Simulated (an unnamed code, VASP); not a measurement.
# Cu2Os (Cu-Os-Cu stack, (111) layers) in two plane-wave programs, part 2 of 2

Wanted: the spread between two codes on one cell, functional and k mesh. The cell is taken from a series of runs on this material, whose earlier steps may have relaxed, scaled, displaced or heated it; both programs get it as it stands.

VASP 6.6.1 and the unnamed code.

So far: Set-up; the unnamed code: zone-centre phonons, PBEsol.

## 3. VASP: zone-centre phonons, PBEsol

Level of this step: PBEsol; plane waves and PAW (Cu, Os) (VASP).

The same cell, functional, mesh and smearing now go to VASP, with its own data sets.

Lines of VASP's logs that name or quote its potential files are left out.

INCAR reads:

```
SYSTEM = Cu2Os
PREC = Accurate
ENCUT = 600
EDIFF = 1E-08
NELM = 120
ISMEAR = -1
SIGMA = 0.1
LREAL = .FALSE.
ALGO = Normal
GGA = PS
NBANDS = 21
LASPH = .TRUE.
LORBIT = 11
LWAVE = .FALSE.
LCHARG = .FALSE.
ISIF = 2
LDIPOL = .TRUE.
IDIPOL = 3
DIPOL = 0.5 0.5 0.236
LVHAR = .TRUE.
IBRION = 8
GGA_COMPAT = .FALSE.
NELMDL = -8
```

POSCAR reads:

```
Cu2Os
1.0
    2.5885542713      0.0000000000      0.0000000000
   -1.2942771357      2.2417537581      0.0000000000
    0.0000000000      0.0000000000     32.6490652006
Cu Os
2 1
Direct
    0.0000000000      0.0000000000      0.1701572757
    0.6666666667      0.3333333333      0.3022767711
    0.3333333333      0.6666666667      0.2362170234
```

KPOINTS reads:

```
Automatic mesh
0
Gamma
18 18 1
0 0 0
```

PAW data sets: Cu and Os (PBE family, release 64).

Run with:

```console
export OMP_NUM_THREADS=3
mpirun -np 1 vasp_std
```

Numbers of over 12 decimals in the logs are rounded to 6 here.

Output:

```text
[banner, memory and clock lines left out]
running    1 mpi-ranks, on    1 nodes
 distrk:  each k-point on    1 cores,    1 groups
 distr:  one band on    1 cores,    1 groups
 Offloading initialized ...    1 GPUs detected
 POSCAR found type information on POSCAR CuOs
 POSCAR found :  2 types and       3 ions
|                                                                             |
|               ----> ADVICE to this user running VASP <----                  |
|                                                                             |
|     You enforced a specific xc type in the INCAR file but a different       |
|     [... a line on the potential file left out ...]
|     I HOPE YOU KNOW WHAT YOU ARE DOING!                                     |
|                                                                             |

 LDA part: xc-table for (Slater+PW92), standard interpolation
 POSCAR, INCAR and KPOINTS ok, starting setup
 FFT: planning ... GRIDC
 FFT: planning ... GRID_SOFT
 FFT: planning ... GRID
 WAVECAR not read
 entering main loop
       N       E                     dE             d eps       ncg     rms          rms(c)
DAV:   1     0.242822974295E+03    0.24282E+03   -0.12480E+04  1562   0.143E+03
DAV:   2     0.521880633996E+01   -0.23760E+03   -0.21831E+03  1670   0.319E+02
DAV:   3    -0.191680900128E+02   -0.24387E+02   -0.22346E+02  2364   0.123E+02
DAV:   4    -0.217341898081E+02   -0.25661E+01   -0.22641E+01  2046   0.373E+01
DAV:   5    -0.218308147331E+02   -0.96625E-01   -0.94660E-01  1922   0.794E+00
DAV:   6    -0.218346174503E+02   -0.38027E-02   -0.37992E-02  2087   0.142E+00
DAV:   7    -0.218347767677E+02   -0.15932E-03   -0.15931E-03  2050   0.231E-01
DAV:   8    -0.218347812884E+02   -0.45207E-05   -0.45207E-05  2175   0.372E-02    0.236E+01
DAV:   9    -0.253423676670E+02   -0.35076E+01   -0.60764E+01  1824   0.225E+02    0.193E+01
DAV:  10    -0.189638496043E+02    0.63785E+01   -0.31653E+01  2078   0.135E+02    0.389E+00
DAV:  11    -0.189764502055E+02   -0.12601E-01   -0.44328E+00  2330   0.311E+01    0.405E+00
DAV:  12    -0.186440730766E+02    0.33238E+00   -0.15568E+00  2604   0.237E+01    0.107E+00
DAV:  13    -0.186421372850E+02    0.19358E-02   -0.22566E-01  2378   0.984E+00    0.609E-01
DAV:  14    -0.186389550304E+02    0.31823E-02   -0.11943E-02  2413   0.244E+00    0.264E-01
[...]
DAV:  25    -0.186381522341E+02   -0.14552E-05   -0.34161E-08  1328   0.116E-03    0.603E-04
DAV:  26    -0.186381527505E+02   -0.51642E-06   -0.17344E-08  1235   0.265E-03    0.375E-04
DAV:  27    -0.186381529311E+02   -0.18064E-06   -0.41427E-09  1236   0.470E-04    0.129E-04
DAV:  28    -0.186381530108E+02   -0.79621E-07   -0.96024E-10  1117   0.486E-04    0.203E-04
DAV:  29    -0.186381530686E+02   -0.57837E-07   -0.52438E-10  1112   0.175E-04    0.958E-05
DAV:  30    -0.186381530946E+02   -0.26041E-07   -0.84552E-10  1157   0.752E-04    0.682E-05
DAV:  31    -0.186381531140E+02   -0.19401E-07   -0.32369E-10  1102   0.520E-04    0.147E-05
DAV:  32    -0.186381531184E+02   -0.43219E-08   -0.56983E-11  1157   0.633E-05
   1 F= -.18638153E+02 E0= -.18597327E+02  d E =-.816526E-01
 Linear response reoptimize wavefunctions to high precision
DAV:   1    -0.186381531240E+02   -0.56352E-08   -0.44261E-11  1027   0.152E-04
DAV:   2    -0.186381531240E+02    0.00000E+00   -0.80382E-12  1057   0.251E-05
 Linear response DOF=            4
 Linear response progress:
  Degree of freedom:   1/  4
       N       E                     dE             d eps       ncg     rms          rms(c)
RMM:   1    -0.229527495064E+00   -0.22953E+00   -0.91630E-02  9950   0.421E+00
RMM:   2    -0.232483495641E+00   -0.29560E-02   -0.17714E-02  9144   0.141E+00    0.109E-01
RMM:   3    -0.232294257666E+00    0.18924E-03   -0.10216E-03 10199   0.273E-01    0.702E-02
[... 9 lines left out ...]
RMM:  13    -0.231934217563E+00   -0.36990E-07   -0.16558E-09 11641   0.664E-05    0.195E-05
RMM:  14    -0.231934305838E+00   -0.88275E-07   -0.11750E-09 11123   0.680E-05    0.141E-06
RMM:  15    -0.231934297193E+00    0.86450E-08   -0.15545E-09 11453   0.441E-05    0.134E-06
 first order change of Fermi-energy   0.71788E-04
 force on displaced ion       1 direction 1 :  -1.502   0.000   0.000
 Linear response progress:
  Degree of freedom:   2/  4
       N       E                     dE             d eps       ncg     rms          rms(c)
RMM:   1    -0.101124268150E+01   -0.10112E+01   -0.47900E+00  2000   0.536E+01
RMM:   2    -0.367519606485E+00    0.64372E+00   -0.20919E+00  1837   0.287E+01    0.164E+00
RMM:   3    -0.154803351517E+01   -0.11805E+01    0.42455E-01  1881   0.196E+01    0.679E+00
RMM:   4    -0.251597090428E+00    0.12964E+01   -0.10620E-01  1644   0.649E+00    0.831E-01
RMM:   5    -0.258187376164E+00   -0.65903E-02   -0.10397E-01  1831   0.381E+00    0.236E-01
RMM:   6    -0.259022445033E+00   -0.83507E-03   -0.36446E-02  2275   0.153E+00    0.233E-01
RMM:   7    -0.258742330054E+00    0.28011E-03   -0.98187E-04  2015   0.485E-01    0.136E-01
RMM:   8    -0.258722338372E+00    0.19992E-04   -0.79971E-04  1910   0.409E-01    0.537E-02
RMM:   9    -0.259089026097E+00   -0.36669E-03   -0.48136E-04  2449   0.192E-01    0.313E-02
RMM:  10    -0.259147243224E+00   -0.58217E-04   -0.39528E-05  2125   0.634E-02    0.176E-02
RMM:  11    -0.259162930081E+00   -0.15687E-04   -0.43588E-05  1990   0.701E-02    0.763E-03
RMM:  12    -0.259237461468E+00   -0.74531E-04   -0.91871E-06  2053   0.503E-02    0.722E-03
RMM:  13    -0.259253416000E+00   -0.15955E-04   -0.24592E-06  2074   0.297E-02    0.953E-03
RMM:  14    -0.259277443744E+00   -0.24028E-04   -0.11144E-05  2066   0.272E-02    0.159E-03
[...]
RMM:  21    -0.259293335576E+00    0.71898E-07    0.72138E-08  2069   0.742E-04    0.544E-04
RMM:  22    -0.259294309389E+00   -0.97381E-06    0.23293E-07  2509   0.207E-03    0.172E-04
RMM:  23    -0.259294192827E+00    0.11656E-06    0.76279E-08  2481   0.617E-04    0.202E-04
RMM:  24    -0.259293943041E+00    0.24979E-06   -0.10892E-08  2258   0.263E-04    0.160E-04
RMM:  25    -0.259293678834E+00    0.26421E-06   -0.56438E-08  2793   0.588E-04    0.394E-05
RMM:  26    -0.259293639277E+00    0.39557E-07    0.13265E-08  2122   0.167E-04    0.248E-05
RMM:  27    -0.259293447336E+00    0.19194E-06   -0.14429E-08  2265   0.137E-04    0.878E-06
RMM:  28    -0.259293441821E+00    0.55149E-08   -0.13790E-09  2466   0.611E-05    0.674E-06
 first order change of Fermi-energy   0.48853E+00
 force on displaced ion       1 direction 3 :   0.000  -0.000   4.782
 Linear response progress:
  Degree of freedom:   3/  4
       N       E                     dE             d eps       ncg     rms          rms(c)
RMM:   1    -0.188328360611E+00   -0.18833E+00   -0.11163E-01  7144   0.239E+00
RMM:   2    -0.186343805381E+00    0.19846E-02   -0.38888E-03  4552   0.945E-01    0.136E-01
RMM:   3    -0.185365410427E+00    0.97839E-03   -0.15827E-03  5692   0.315E-01    0.854E-02
RMM:   4    -0.184390327510E+00    0.97508E-03   -0.10233E-03  5772   0.182E-01    0.178E-02
RMM:   5    -0.184455064409E+00   -0.64737E-04   -0.34102E-05  5234   0.440E-02    0.676E-03
RMM:   6    -0.184448308847E+00    0.67556E-05   -0.33146E-06  5321   0.172E-02    0.532E-03
RMM:   7    -0.184445505738E+00    0.28031E-05   -0.11488E-06  5038   0.136E-02    0.292E-03
RMM:   8    -0.184450450143E+00   -0.49444E-05   -0.12958E-06  5642   0.838E-03    0.340E-04
RMM:   9    -0.184450799240E+00   -0.34910E-06   -0.10740E-07  6279   0.242E-03    0.310E-04
RMM:  10    -0.184451000864E+00   -0.20162E-06   -0.94675E-09  6330   0.504E-04    0.265E-04
RMM:  11    -0.184451824733E+00   -0.82387E-06   -0.94101E-09  6049   0.554E-04    0.780E-05
RMM:  12    -0.184451818526E+00    0.62074E-08   -0.59684E-09  6174   0.191E-04    0.472E-05
 first order change of Fermi-energy  -0.59614E-04
 force on displaced ion       3 direction 1 :  -2.669   0.000   0.000
 Linear response progress:
  Degree of freedom:   4/  4
       N       E                     dE             d eps       ncg     rms          rms(c)
RMM:   1    -0.607225034034E+00   -0.60723E+00   -0.23593E+00  2234   0.373E+01
RMM:   2    -0.331112266476E+00    0.27611E+00   -0.89736E-01  1894   0.190E+01    0.130E+00
RMM:   3    -0.974489013687E+00   -0.64338E+00    0.82489E-01  1937   0.145E+01    0.514E+00
RMM:   4    -0.288088333196E+00    0.68640E+00   -0.15976E-01  1667   0.494E+00    0.535E-01
RMM:   5    -0.291331410295E+00   -0.32431E-02   -0.11567E-01  1895   0.306E+00    0.195E-01
RMM:   6    -0.286428323902E+00    0.49031E-02   -0.15766E-02  2332   0.940E-01    0.182E-01
RMM:   7    -0.286163122241E+00    0.26520E-03   -0.82709E-04  2109   0.299E-01    0.116E-01
RMM:   8    -0.286662331928E+00   -0.49921E-03   -0.19863E-03  2023   0.309E-01    0.266E-02
RMM:   9    -0.286701564822E+00   -0.39233E-04   -0.11196E-03  2112   0.179E-01    0.215E-02
RMM:  10    -0.286681152406E+00    0.20412E-04   -0.50806E-04  2243   0.886E-02    0.320E-02
RMM:  11    -0.286646762369E+00    0.34390E-04   -0.53949E-05  2037   0.464E-02    0.206E-02
RMM:  12    -0.286677716262E+00   -0.30954E-04   -0.28702E-05  2226   0.419E-02    0.869E-03
RMM:  13    -0.286716362884E+00   -0.38647E-04   -0.93699E-06  2326   0.239E-02    0.257E-03
RMM:  14    -0.286766523946E+00   -0.50161E-04   -0.49447E-06  2288   0.136E-02    0.330E-03
[...]
RMM:  22    -0.286815311136E+00    0.15164E-05   -0.29583E-08  2457   0.451E-04    0.464E-05
RMM:  23    -0.286814876225E+00    0.43491E-06    0.53346E-09  2353   0.216E-04    0.364E-05
RMM:  24    -0.286814327603E+00    0.54862E-06   -0.11637E-08  2229   0.139E-04    0.103E-05
RMM:  25    -0.286814096759E+00    0.23084E-06   -0.54570E-09  2353   0.930E-05    0.112E-05
RMM:  26    -0.286814015988E+00    0.80771E-07   -0.27593E-09  2374   0.683E-05    0.396E-06
RMM:  27    -0.286813980598E+00    0.35389E-07    0.14714E-09  2649   0.544E-05    0.282E-06
RMM:  28    -0.286814000918E+00   -0.20320E-07   -0.22197E-09  2204   0.526E-05    0.586E-07
RMM:  29    -0.286814004161E+00   -0.32430E-08   -0.20211E-10  2530   0.453E-05    0.565E-07
 first order change of Fermi-energy   0.20412E+00
 force on displaced ion       3 direction 3 :   0.000  -0.000 -25.798
 Linear response finished
```

OUTCAR, selected parts (step 3):

```text
ion  position               nearest neighbor table
   1  0.000  0.000  0.170-   3 2.62   3 2.62   3 2.62
   2  0.667  0.333  0.302-   3 2.62   3 2.62   3 2.62
   3  0.333  0.667  0.236-   2 2.62   1 2.62   2 2.62   1 2.62   1 2.62   2 2.62

  LATTYP: Found a hexagonal cell.
 ALAT       =     2.5885542713
 C/A-ratio  =    12.6128571313

 Subroutine GETGRP returns: Found 12 space group operations
 (whereof  6 operations were pure point group operations)

The static configuration has the point symmetry C_3v.
 The point group associated with its full space group is D_3d.

 Found     37 irreducible k-points:

   k-points           NKPTS =     37   k-points in BZ     NKDIM =     37   number of bands    NBANDS=     21

   dimension x,y,z NGX =    24 NGY =   24 NGZ =  270
   dimension x,y,z NGXF=    48 NGYF=   48 NGZF=  540

   ENCUT  =  600.0 eV  44.10 Ry    6.64 a.u.   5.17  5.17 65.21*2*pi/ulx,y,z

   NELECT =      30.0000    total number of electrons

 k-points in reciprocal lattice and weights: Automatic mesh
   0.00000000  0.00000000  0.00000000       0.003
   0.05555556  0.00000000  0.00000000       0.019
   0.11111111  0.00000000  0.00000000       0.019
   0.16666667  0.00000000  0.00000000       0.019
   0.22222222  0.00000000  0.00000000       0.019
   0.27777778  0.00000000  0.00000000       0.019
   0.33333333  0.00000000  0.00000000       0.019
   0.38888889  0.00000000  0.00000000       0.019
   0.44444444  0.00000000  0.00000000       0.019
[...]
0.33333333  0.27777778  0.00000000       0.037
   0.33333333  0.33333333  0.00000000       0.006

 dipolmoment           0.000000      0.000000      0.000000 electrons x Angstroem

 average (electrostatic) potential at core
       1 -73.3849       2 -73.3849       3 -54.6900

  Total        0.2092688      0.2092688      0.2201484     -0.0000000      0.0000000      0.0000000
  in kB        1.7696979      1.7696979      1.8617020     -0.0000000      0.0000000      0.0000000
  external PRESSURE =       1.8003659 kB  Pullay stress =       0.0000000 kB

  energy-cutoff  :      600.00
  volume of cell :      189.46
      direct lattice vectors                 reciprocal lattice vectors
     2.588554271  0.000000000  0.000000000     0.386316026  0.223039662 -0.000000000
    -1.294277136  2.241753758  0.000000000     0.000000000  0.446079324  0.000000000
     0.000000000  0.000000000 32.649065201     0.000000000 -0.000000000  0.030628748

 POSITION                                       TOTAL-FORCE (eV/Angst)
 -----------------------------------------------------------------------------------
      0.00000      0.00000      5.55548         0.000000     -0.000000     -0.052886
      1.29428      0.74725      9.86905        -0.000000      0.000000      0.052886
     -0.00000      1.49450      7.71226        -0.000000     -0.000000     -0.000000
 -----------------------------------------------------------------------------------
    total drift:                               -0.000000     -0.000000     -0.000055

 Eigenvectors and eigenvalues of the dynamical matrix
 ----------------------------------------------------

   1 f  =    5.776977 THz    36.297818 2PiTHz  192.699216 cm-1    23.891647 meV
             X         Y         Z           dx          dy          dz
      0.000000  0.000000  5.555476    -0.000000    0.000000   -0.034437
      1.294277  0.747251  9.869054    -0.000000    0.000000   -0.034437
     -0.000000  1.494503  7.712265     0.000000   -0.000000   -0.998813

   2 f  =    4.905699 THz    30.823416 2PiTHz  163.636504 cm-1    20.288332 meV
             X         Y         Z           dx          dy          dz
      0.000000  0.000000  5.555476     0.000000   -0.000000    0.707107
      1.294277  0.747251  9.869054     0.000000   -0.000000   -0.707107
     -0.000000  1.494503  7.712265    -0.000000    0.000000   -0.000000

   3 f  =    2.951152 THz    18.542635 2PiTHz   98.439837 cm-1    12.204979 meV
             X         Y         Z           dx          dy          dz
      0.000000  0.000000  5.555476    -0.152549    0.528996    0.000000
      1.294277  0.747251  9.869054    -0.152549    0.528996   -0.000000
     -0.000000  1.494503  7.712265     0.173876   -0.602952    0.000000

   4 f  =    2.951152 THz    18.542635 2PiTHz   98.439837 cm-1    12.204979 meV
             X         Y         Z           dx          dy          dz
      0.000000  0.000000  5.555476    -0.528996   -0.152549    0.000000
      1.294277  0.747251  9.869054    -0.528996   -0.152549   -0.000000
     -0.000000  1.494503  7.712265     0.602952    0.173876   -0.000000

   5 f  =    2.504820 THz    15.738251 2PiTHz   83.551816 cm-1    10.359100 meV
             X         Y         Z           dx          dy          dz
      0.000000  0.000000  5.555476     0.195927   -0.679421    0.000000
      1.294277  0.747251  9.869054    -0.195927    0.679421   -0.000000
     -0.000000  1.494503  7.712265     0.000000   -0.000000   -0.000000

   6 f  =    2.504820 THz    15.738251 2PiTHz   83.551816 cm-1    10.359100 meV
             X         Y         Z           dx          dy          dz
      0.000000  0.000000  5.555476     0.679421    0.195927   -0.000000
      1.294277  0.747251  9.869054    -0.679421   -0.195927    0.000000
     -0.000000  1.494503  7.712265     0.000000    0.000000    0.000000

   7 f/i=    0.020410 THz     0.128240 2PiTHz    0.680805 cm-1     0.084409 meV
             X         Y         Z           dx          dy          dz
      0.000000  0.000000  5.555476     0.429013    0.113313    0.000000
      1.294277  0.747251  9.869054     0.429013    0.113313   -0.000000
     -0.000000  1.494503  7.712265     0.752783    0.198829   -0.000000

   8 f/i=    0.020410 THz     0.128240 2PiTHz    0.680805 cm-1     0.084409 meV
             X         Y         Z           dx          dy          dz
      0.000000  0.000000  5.555476    -0.113313    0.429013    0.000000
      1.294277  0.747251  9.869054    -0.113313    0.429013   -0.000000
     -0.000000  1.494503  7.712265    -0.198829    0.752783   -0.000000

   9 f/i=    7.815035 THz    49.103316 2PiTHz  260.681521 cm-1    32.320375 meV
             X         Y         Z           dx          dy          dz
      0.000000  0.000000  5.555476    -0.000000    0.000000   -0.706268
      1.294277  0.747251  9.869054    -0.000000    0.000000   -0.706268
     -0.000000  1.494503  7.712265    -0.000000    0.000000    0.048702

 ELASTIC MODULI CONTR FROM IONIC RELAXATION (kBar)
 Direction    XX          YY          ZZ          XY          YZ          ZX
 --------------------------------------------------------------------------------
 XX        -146.5375   -110.2382     -7.3763      0.0000     36.1120     -0.0000
 YY        -110.2382   -146.5375     -7.3763      0.0000    -36.1120      0.0000
 ZZ          -7.3763     -7.3763     -0.4238      0.0000     -0.0000      0.0000
 XY           0.0000      0.0000      0.0000    -18.1497      0.0000     41.3758
 YZ          36.1120    -36.1120     -0.0000      0.0000    -71.8515      0.0000
 ZX          -0.0000      0.0000      0.0000     41.3758      0.0000    -94.3247
 --------------------------------------------------------------------------------

 vacuum level on the upper side and lower side of the slab         2.672         2.672
```

Energies printed during the response cycles are not total energies of the cell. The PAW data sets were made with PBE, which is usual practice but a small mismatch for other functionals.

## 4. Side by side

Known differences besides the potentials themselves: the unnamed code cuts the interaction across the vacuum, VASP repeats the sheet with a dipole correction (LDIPOL); the data sets hold 54 valence electrons in the unnamed code (on its PAW soft_1 files) and 30 in VASP; the cutoff is 420 eV in the unnamed code and 600 eV in VASP; the unnamed code makes its cores anew for this functional, VASP keeps those of its PBE data sets. Total energies have different zeros and are not compared.

Compared:

```csv
quantity,unnamed code,VASP,difference
frequency 1 of the sorted lists (cm⁻¹),0.0,-260.7,+260.7
```

That frequency is where the two lists differ most. Here are all the zone-centre modes by rising frequency (cm⁻¹; imaginary ones negative). Three are rigid translations and should lie at zero:

```
program                                                     modes
 unnamed      0.0, 0.0, 0.0, 80.9, 80.9, 98.0, 98.0, 162.7, 192.1
   VASP  -260.7, -0.7, -0.7, 83.6, 83.6, 98.4, 98.4, 163.6, 192.7
```

Not compared: the zone-centre modes one by one (VASP has an acoustic mode far from zero). Where the cell holds vacuum, a pressure given here is an average over it and none of the material.

## 5. Summary of results

* difference in frequency 1 of the sorted lists (zone-centre phonons, PBEsol): 261 cm⁻¹

**Reading.** The difference in frequency 1 of the sorted lists is 261 cm⁻¹ (zone-centre phonons, PBEsol). The data sets hold unlike numbers of valence electrons (54 in the unnamed code and 30 in VASP), so part of the differences may come from the potentials. What causes the difference of the zone-centre phonons, PBEsol pair stays open here. Such differences can come from data sets, numerical settings and the points named under the comparisons, not from the functional's error against experiment.

## A fault in the set-up: the dipole correction in a response run

The input of VASP's phonon run in step 3 combines linear response (IBRION = 8) with the dipole correction (LDIPOL). VASP doesn't warn of that, but in this version the combination can spoil the modes that move atoms along the normal. The modes show it: a free slab can be moved in any direction at no cost, so three of them must be zero, yet only two lie within 10 cm⁻¹ of zero.

The rerun leaves the dipole correction out. Changes to INCAR:

```diff
-LDIPOL = .TRUE.
-IDIPOL = 3
-DIPOL = 0.5 0.5 0.236
-LVHAR = .TRUE.
```

VASP rounds the bands to 32 for these ranks. The runs side by side:

| run | LDIPOL |
| --- | --- |
| first run | on |
| rerun | off |
| finite displacements | on |

The modes in cm⁻¹, with imaginary ones negative and each column sorted, so that a row need not be the same vibration throughout:

| no. | first run | rerun | finite displacements | unnamed code, unchanged |
| --- | --- | --- | --- | --- |
| 1 | -260.7 | -0.7 | -0.3 | 0.0 |
| 2 | -0.7 | -0.7 | -0.3 | 0.0 |
| 3 | -0.7 | -0.1 | -0.1 | 0.0 |
| 4 | 83.6 | 83.6 | 81.8 | 80.9 |
| 5 | 83.6 | 83.6 | 81.8 | 80.9 |
| 6 | 98.4 | 98.4 | 97.9 | 98.0 |
| 7 | 98.4 | 98.4 | 97.9 | 98.0 |
| 8 | 163.6 | 163.8 | 163.7 | 162.7 |
| 9 | 192.7 | 193.4 | 193.4 | 192.1 |

Finite displacements (IBRION = 6) are an independent check, and do work with the dipole correction. Row by row, the rerun and that check differ by at most 1.8 cm⁻¹. The first run was on 1 × NVIDIA H100 80GB HBM3 (shared with other runs) with 1 MPI rank × 3 threads of AMD EPYC 7R13 (Zen 3), shared host. The new runs used another build of VASP 6.6.1, on 32 MPI ranks of AMD EPYC (Zen 4) in a virtual machine, shared host.

Row by row, the first run and the rerun differ most at no. 1 (-260.7 against -0.7 cm⁻¹). Row by row, the rerun and the unnamed code differ by at most 2.7 cm⁻¹. These values supersede the first ones. Other numbers and conclusions above still rest on the first settings, and may be off too.

[Lines on the potential files, build, host, timing and source positions are cut from VASP's logs without a mark.]

[Logs are printed without paths, hosts, clocks, repeated set-up lines and the standing remarks that a program may print on its own settings, such as how far it seeks lower states.]

[Hosts, paths, dates, database ids (printed as entryN), source tags and the programs' standing remarks are cut or masked in the printed files.]

[VASP runs that did not converge can be left out without a line of their own.]
